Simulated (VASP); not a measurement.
Here is a VASP 6.6.1 calculation.

The input INCAR:

```
SYSTEM = BP
PREC = Accurate ; ENCUT = 520
EDIFF = 1E-8 ; ISMEAR = 0
SIGMA = 0.01 ; LREAL = .FALSE.
LASPH = .TRUE. ; NELM = 100
ALGO = Normal ; ISIF = 2
LWAVE = .FALSE. ; LCHARG = .FALSE.
METAGGA = R2SCAN ; LMIXTAU = .TRUE.
LCALCEPS = .TRUE.
```

The input KPOINTS:

```
Automatic mesh
0
G
  8 8 8
  0 0 0
```

File POSCAR:

```
BP
1.0
    0.0000000000      2.2909988256      2.2909988256
    2.2909988256      0.0000000000      2.2909988256
    2.2909988256      2.2909988256      0.0000000000
B P
1 1
Direct
    0.0000000000      0.0000000000      0.0000000000
    0.2500000000      0.2500000000      0.2500000000
```

Potentials or basis: VASP PAW PBE potentials, release 64 (B, P).

Run with:

```console
$ cat potpaw_PBE.64/B/POTCAR potpaw_PBE.64/P/POTCAR > POTCAR
$ mpirun -np 1 vasp_std > vasp.out
```

(1) Estimate the electronic dielectric tensor (diagonal).

(2) What does it give for the Born charges (mean of the diagonal)?

(3) What does it give for the band gap on the k mesh?

Answers

(1) 8.65.

(2) B -0.34; P +0.34 e.

(3) 1.51 eV (least direct gap 3.60 eV).

Caveat: the cell differs from its parent crystal (strain +1.0%).

Cost: the VASP run behind this (2 atoms in its input) needed 8.5 min of wall time on one MPI rank of Intel Xeon Platinum 8488C (Sapphire Rapids). The host was shared with other jobs.

Refining the calculation:

There is a warning in the output of the VASP run above:

```
One or more components of EFIELD_PEAD are too large for comfort. In
all probability, you are too near to the onset of Zener tunneling.
Possible SOLUTIONS:
) Choose a smaller electric field.
) Use a less dense grid of k-points.
```

The finite field is too strong for this gap and k mesh. Near the onset of Zener tunnelling the polarised state is no longer stable, and the response needn't be linear. A weaker field also needs a tight EDIFF, as the signal shrinks with it.

The run was repeated with this line in the INCAR, and nothing else changed:

```
EFIELD_PEAD = 0.002 0.002 0.002
```

The warning no longer appears.

|  | first run | second run |
| --- | --- | --- |
| electronic dielectric constant, mean of the diagonal | 8.65 | 8.64 |

Here the values hardly move, which could only be known by checking.

Both runs used VASP 6.6.1, the later one in a build with local bug fixes. The second took 7.0 min on one core of an Intel Xeon 6975P-C, on a shared host.
